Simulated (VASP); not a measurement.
# Si (Fd-3m) in VASP: G0W0 quasiparticle levels with LDA

Aim: the G0W0 quasiparticle levels of Si with LDA.

Everything below comes from runs of VASP 6.6.1. Logs are shortened: lines on timing, memory, paths and dates and some standing lists are left out, and cuts for length are marked.

**1. The cell of the first run**

Symmetry: Fd-3m, No. 227, cubic system. The conventional cell has a = 5.444 Å, b = 5.444 Å, c = 5.444 Å, α = 90.00°, β = 90.00°, γ = 90.00°. Within 3.1 Å of Si (site symmetry -43m) lie 4 Si at 2.36 Å.

**2. G0W0 quasiparticle levels, LDA**

File POSCAR:

```
Si
1.0
    0.0000000000      2.7221188962      2.7221188962
    2.7221188962      0.0000000000      2.7221188962
    2.7221188962      2.7221188962      0.0000000000
Si
2
Direct
    0.0000000000      0.0000000000      0.0000000000
    0.2500000000      0.2500000000      0.2500000000
```

File INCAR.step1:

```
SYSTEM = Si
ALGO = Normal
EDIFF = 1E-8
ENCUT = 500
GGA = CA
ISMEAR = 0
LASPH = .TRUE.
LCHARG = .FALSE.
LREAL = .FALSE.
LWAVE = .TRUE.
NELM = 80
PREC = Accurate
SIGMA = 0.01
```

File INCAR.step2:

```
SYSTEM = Si
ALGO = Exact
EDIFF = 1E-8
ENCUT = 500
GGA = CA
ISMEAR = 0
ISTART = 1
LASPH = .TRUE.
LCHARG = .FALSE.
LOPTICS = .TRUE.
LREAL = .FALSE.
LWAVE = .TRUE.
NBANDS = 34
NELM = 1
PREC = Accurate
SIGMA = 0.01
```

File INCAR.step3:

```
SYSTEM = Si
ALGO = EVGW0
EDIFF = 1E-8
ENCUT = 500
ENCUTGW = 60
GGA = CA
ISMEAR = 0
ISTART = 1
LASPH = .TRUE.
LCHARG = .FALSE.
LREAL = .FALSE.
LWAVE = .FALSE.
NBANDS = 34
NBANDSGW = 12
NELMGW = 1
NOMEGA = 48
PREC = Accurate
PRECFOCK = Fast
SIGMA = 0.01
```

File KPOINTS:

```
k-points
0
G
  4 4 4
  0 0 0
```

Potentials or basis: VASP PAW LDA potentials, release 64 (Si_GW).

On the command line:

```console
$ cat potpaw_LDA.64/Si_GW/POTCAR > POTCAR
$ cp INCAR.step1 INCAR
$ mpirun -np 1 vasp_std > vasp.out
$ cp INCAR.step2 INCAR
$ mpirun -np 1 vasp_std > vasp.out
$ cp INCAR.step3 INCAR
$ mpirun -np 1 vasp_std > vasp.out
```

OUTCAR:

```text
SYSTEM = Si
   EDIFF = 1E-8
   ENCUT = 500
   ENCUTGW = 60
   GGA = CA
   ISMEAR = 0
   ISTART = 1
   LASPH = .TRUE.
   LREAL = .FALSE.
   NELMGW = 1
   PREC = Accurate
   PRECFOCK = Fast

 ion  position               nearest neighbor table
   1  0.000  0.000  0.000-   2 2.36   2 2.36   2 2.36   2 2.36
   2  0.250  0.250  0.250-   1 2.36   1 2.36   1 2.36   1 2.36

  LATTYP: Found a face centered cubic cell.
 ALAT       =     5.4442377924

  Lattice vectors:

 A1 = (   0.0000000000,   2.7221188962,   2.7221188962)
 A2 = (   2.7221188962,   0.0000000000,   2.7221188962)
 A3 = (   2.7221188962,   2.7221188962,   0.0000000000)

Analysis of symmetry for initial positions (statically):
=====================================================================
 Subroutine PRICEL returns:
 Original cell was already a primitive cell.

 Routine SETGRP: Setting up the symmetry group for a
 face centered cubic supercell.

 Subroutine GETGRP returns: Found 48 space group operations
 (whereof 24 operations were pure point group operations)
 out of a pool of 48 trial point group operations.

The static configuration has the point symmetry T_d .
 The point group associated with its full space group is O_h .

Analysis of symmetry for dynamics (positions and initial velocities):
=====================================================================
 Subroutine PRICEL returns:
 Original cell was already a primitive cell.

 Routine SETGRP: Setting up the symmetry group for a
 face centered cubic supercell.

 Subroutine GETGRP returns: Found 48 space group operations
 (whereof 24 operations were pure point group operations)
 out of a pool of 48 trial point group operations.

The dynamic configuration has the point symmetry T_d .
 The point group associated with its full space group is O_h .

 Subroutine INISYM returns: Found 48 space group operations
 (whereof 24 operations are pure point group operations),
 and found     1 'primitive' translations

----------------------------------------------------------------------------------------

                                     Primitive cell

  volume of cell :      40.3414

  direct lattice vectors                    reciprocal lattice vectors
     0.000000000  2.722118896  2.722118896    -0.183680441  0.183680441  0.183680441
     2.722118896  0.000000000  2.722118896     0.183680441 -0.183680441  0.183680441
     2.722118896  2.722118896  0.000000000     0.183680441  0.183680441 -0.183680441

  length of vectors
     3.849657461  3.849657461  3.849657461     0.318143857  0.318143857  0.318143857

  position of ions in fractional coordinates (direct lattice)
     0.000000000  0.000000000  0.000000000
     0.250000000  0.250000000  0.250000000

  ion indices of the primitive-cell ions
   primitive index   ion index
                 1           1
                 2           2

----------------------------------------------------------------------------------------

 KPOINTS: k-points

Automatic generation of k-mesh.
 Grid dimensions read from file:
 generate k-points for:    4    4    4

 Generating k-lattice:

  Cartesian coordinates                     Fractional coordinates (reciprocal lattice)
    -0.045920110  0.045920110  0.045920110     0.250000000  0.000000000  0.000000000
     0.045920110 -0.045920110  0.045920110     0.000000000  0.250000000  0.000000000
     0.045920110  0.045920110 -0.045920110     0.000000000  0.000000000  0.250000000

  Length of vectors
     0.079535964  0.079535964  0.079535964

  Shift w.r.t. Gamma in fractional coordinates (k-lattice)
     0.000000000  0.000000000  0.000000000

 Subroutine IBZKPT returns following result:
 ===========================================

 Found      8 irreducible k-points:

 Following reciprocal coordinates:
            Coordinates               Weight
  0.000000  0.000000  0.000000      1.000000
  0.250000  0.000000  0.000000      8.000000
  0.500000  0.000000  0.000000      4.000000
  0.250000  0.250000  0.000000      6.000000
  0.500000  0.250000  0.000000     24.000000
 -0.250000  0.250000  0.000000     12.000000
  0.500000  0.500000  0.000000      3.000000
 -0.250000  0.500000  0.250000      6.000000
   k-points           NKPTS =      8   k-points in BZ     NKDIM =     64   number of bands    NBANDS=     34
   number of dos      NEDOS =    301   number of ions     NIONS =      2
   total plane-waves  NPLWV =  21952
   dimension x,y,z NGX =    28 NGY =   28 NGZ =   28
   dimension x,y,z NGXF=    56 NGYF=   56 NGZF=   56
   ions per type =               2
   NGX,Y,Z   is equivalent  to a cutoff of  12.09, 12.09, 12.09 a.u.
   NGXF,Y,Z  is equivalent  to a cutoff of  24.18, 24.18, 24.18 a.u.
 SYSTEM =  Si
   PREC   = accura    normal or accurate (medium, high low for compatibility)
   ISTART =      1    job   : 0-new  1-cont  2-samecut
   ICHARG =      0    charge: 1-file 2-atom 10-const
   ISPIN  =      1    spin polarized calculation?
   LNONCOLLINEAR =      F non collinear calculations
   LSORBIT =      F    spin-orbit coupling
   LASPH  =      T    aspherical Exc in radial PAW
   ENCUT  =  500.0 eV  36.75 Ry    6.06 a.u.   7.02  7.02  7.02*2*pi/ulx,y,z
   NELM   =     60;   NELMIN=  2; NELMDL=  0     # of ELM steps
   EDIFF  = 0.1E-07   stopping-criterion for ELM
   LREAL  =      F    real-space projection
   EDIFFG = 0.1E-06   stopping-criterion for IOM
   NSW    =      0    number of steps for IOM
   IBRION =     -1    ionic relax: 0-MD 1-quasi-New 2-CG
   NFREE  =      0    steps in history (QN), initial steepest desc. (CG)
   ISIF   =      0    stress and relaxation
   ISYM   =      3    0-nonsym 1-usesym 2-fastsym
   POTIM  = 0.5000    time-step for ionic-motion
   TEBEG  =    0.0;   TEEND  =   0.0 temperature during run
   PSTRESS=    0.0 pullay stress
   NELECT =       8.0000    total number of electrons
   NUPDOWN=      -1.0000    fix difference up-down
   EMIN   =  10.00;   EMAX   =-10.00  energy-range for DOS
   EFERMI =   0.00;   METHOD = LEGACY
   ISMEAR =     0;   SIGMA  =   0.01  broadening in eV -4-tet -1-fermi 0-gaus
   EFERMI_NEDOS =   21; number of points for ismear=-14 and -15
   IALGO  =     38    algorithm
   IMIX   =      4    mixing-type and parameters
     AMIX     =   0.40;   BMIX     =  1.00
     AMIX_MAG =   1.60;   BMIX_MAG =  1.00
  volume/ion in A,a.u.               =      20.17       136.12
  Fermi-wavevector in a.u.,A,eV,Ry     =   0.954672  1.804069 12.400344  0.911400
  Thomas-Fermi vector in A             =   2.083440
   LORBIT       =      0    0 simple, 1 ext, 2 COOP (PROOUT), +10 PAW based schemes
   GGA     = CA    functional components
   LHFCALC =     T    Hartree Fock is set to
   PRECFOCK=fast      Normal, Fast or Accurate (Low or Medium for compatibility)
   ENCUT4O =  -1.0   cutoff for four orbital integrals eV
   NKREDX  =     1    reduce k-point grid by
   NKREDY  =     1    reduce k-point grid by
   NKREDZ  =     1    reduce k-point grid by
   AEXX    =    1.0000 exact exchange contribution
   HFSCREEN=    0.0000 screening length (either q_TF or 0.3 A-1)
   HFSCREENC=   0.0000 screening length for correlation (either q_TF or 0.3 A-1)
   ENCUTFOCK=  -1.0 apply spherical cutoff to Coloumb kernel
   IVDW    =     0    specifies the selected vdW correction
   LEPSILON=     F    determine dielectric tensor
   LRPA    =     F    only Hartree local field effects (RPA)
   LRPAFORCE           =     F    calculate RPA forces
   ENCUTGW             =  60.0    cutoff for response function in eV
   ENCUTGWSOFT         =  48.0    soft cutoff for Coulomb kernel in GW response function in eV
   ENCUTLF             =  -1.0    cutoff for local field effects
   NELMGW              =     1    number of iterations in solving QP/BSE equation
   NELMHF              =     1    number of iterations in the inner HF iteration
   NKREDLFX            =     1    NKREDLFY  =   1   NKREDLFZ  =   1
 non-spin polarized calculation
 Gauss-broadening in eV      SIGMA  =   0.01
  energy-cutoff  :      500.00
  volume of cell :       40.34
 maximum number of plane-waves:      1036
  NGX = 16; NGY = 16; NGZ = 16
   NGX = 13   NGY = 13   NGZ = 13
 maximum number of plane-waves:        51
 NGX is ok and might be reduce to    10

 QP shifts <psi_nk| G(iteration)W_0 |psi_nk>: iteration 1
 for sc-GW calculations column KS-energies equals QP-energies in previous step
 and V_xc(KS)=  KS-energies - (<T + V_ion + V_H > + <T+V_H+V_ion>^1  + <V_x>^1)

 k-point   1 :       0.0000    0.0000    0.0000
  band No.  KS-energies  QP-energies   sigma(KS)   V_xc(KS)     V^pw_x(r,r')   Z            occupation Imag(sigma)

      1      -6.5316      -6.5748     -10.6502     -10.5863     -17.4462       0.6758       2.0000       1.2612
      2       5.3898       5.5460     -11.3478     -11.5532     -12.9646       0.7608       2.0000       0.0730
      3       5.3898       5.5460     -11.3478     -11.5532     -12.9646       0.7608       2.0000       0.0730
      4       5.3898       5.5460     -11.3478     -11.5532     -12.9646       0.7608       2.0000       0.0730
      5       7.8922       8.5590      -9.4087     -10.2956      -5.5676       0.7518       0.0000      -0.0935
      6       7.8922       8.5590      -9.4087     -10.2956      -5.5676       0.7518       0.0000      -0.0935
      7       7.8922       8.5590      -9.4087     -10.2956      -5.5676       0.7518       0.0000      -0.0935
      8       8.5074       9.4350     -10.1326     -11.3633      -5.9225       0.7537       0.0000      -0.1135
      9      13.0016      13.4123      -7.6616      -8.1942      -2.6283       0.7712       0.0000      -0.3138
     10      13.0992      13.8935      -9.0737     -10.1420      -4.1588       0.7436       0.0000      -0.2593
     11      13.0992      13.8935      -9.0737     -10.1420      -4.1588       0.7436       0.0000      -0.2593
     12      16.4346      16.9389      -7.9623      -8.6271      -2.2387       0.7585       0.0000      -0.5762

 k-point   2 :       0.2500    0.0000    0.0000
  band No.  KS-energies  QP-energies   sigma(KS)   V_xc(KS)     V^pw_x(r,r')   Z            occupation Imag(sigma)
[... 97 lines left out ...]
      1      -2.2444      -2.2213     -11.0970     -11.1301     -16.0448       0.6978       2.0000       0.5801
      2      -2.2444      -2.2213     -11.0970     -11.1301     -16.0448       0.6978       2.0000       0.5801
      3       1.5215       1.4526     -10.2656     -10.1717     -12.8465       0.7333       2.0000       0.1603
      4       1.5215       1.4526     -10.2656     -10.1717     -12.8465       0.7333       2.0000       0.1603
      5       9.5529      10.1524      -9.0290      -9.8193      -4.8878       0.7585       0.0000      -0.1458
      6       9.5529      10.1524      -9.0290      -9.8193      -4.8878       0.7585       0.0000      -0.1458
      7      10.2711      11.0126      -9.3649     -10.3578      -4.6916       0.7468       0.0000      -0.1902
      8      10.2711      11.0126      -9.3649     -10.3578      -4.6916       0.7468       0.0000      -0.1902
      9      15.8160      16.6876      -9.7769     -10.9627      -3.8737       0.7351       0.0000      -0.6078
     10      15.8160      16.6876      -9.7769     -10.9627      -3.8737       0.7351       0.0000      -0.6078
     11      18.2493      19.1424      -9.4723     -10.6779      -3.3767       0.7407       0.0000      -0.8091
     12      18.2493      19.1424      -9.4723     -10.6779      -3.3767       0.7407       0.0000      -0.8091
```

Wall time 34 s (1 thread of AMD EPYC 9R45 (Zen 5), shared host); peak memory 0.31 GiB.

Results:

| Property | Result |
| --- | --- |
| Band gap on the k mesh, mean-field level | 0.59 eV, indirect (least direct gap 2.50 eV) |
| Quasiparticle gap | 0.93 eV |
| Least direct quasiparticle gap | 3.01 eV |

Mean-field levels at points of the mesh, in eV from the valence-band top:
```tsv
k point	band 2	band 3	band 4	band 5	band 6	band 7
(0.00, 0.00, 0.00)	0.00	0.00	0.00	2.50	2.50	2.50
(0.50, 0.00, 0.00)	-6.97	-1.19	-1.19	1.39	3.27	3.27
(0.50, 0.50, 0.00)	-7.80	-2.85	-2.85	0.59	0.59	9.90
```

Caveat: the k points lie up to 0.50 Å⁻¹ apart; screening cutoff and mesh are small and nothing is extrapolated, so the quasiparticle values aren't converged. A k mesh can miss the band edges.

Refining the calculation:

The output of the VASP run above holds a warning:

```
Automatic setting of frequency mesh for GW failed. Frequency mesh
properly not suitable for determining QP energies. Consider
increasing number of kpoints.
```

The frequency grid, with NOMEGA = 48 and OMEGAMAX left to VASP, is too coarse for a Kohn–Sham gap of 0.59 eV. The warning speaks of k-points, but it appears when OMEGAMAX/NOMEGA is more than about half the Kohn–Sham gap, and a denser frequency grid ends it on the same k mesh.

So the calculation was run again with these lines in the INCAR, all else as before:

```
NOMEGA = 112
OMEGAMAX = 30
```

The warning no longer appears. A third run, with NOMEGA = 208, tests whether that is enough.

|  | first run | second run | third run |
| --- | --- | --- | --- |
| quasiparticle gap (eV) | 0.93 | 0.93 | 0.92 |
| least direct quasiparticle gap (eV) | 3.01 | 3.01 | 3.00 |

Here the coarse grid did little harm: the three values of the gap lie within 0.01 eV, and those of the direct gap within 0.01 eV. That could only be known by checking. The k mesh, the bands and the response cutoff are unchanged, so this says nothing about their convergence.

All runs used VASP 6.6.1, the later ones in a build with local bug fixes that don't change this comparison. The second took 26 s on one core of an Intel Xeon 6975P-C, on a shared host.
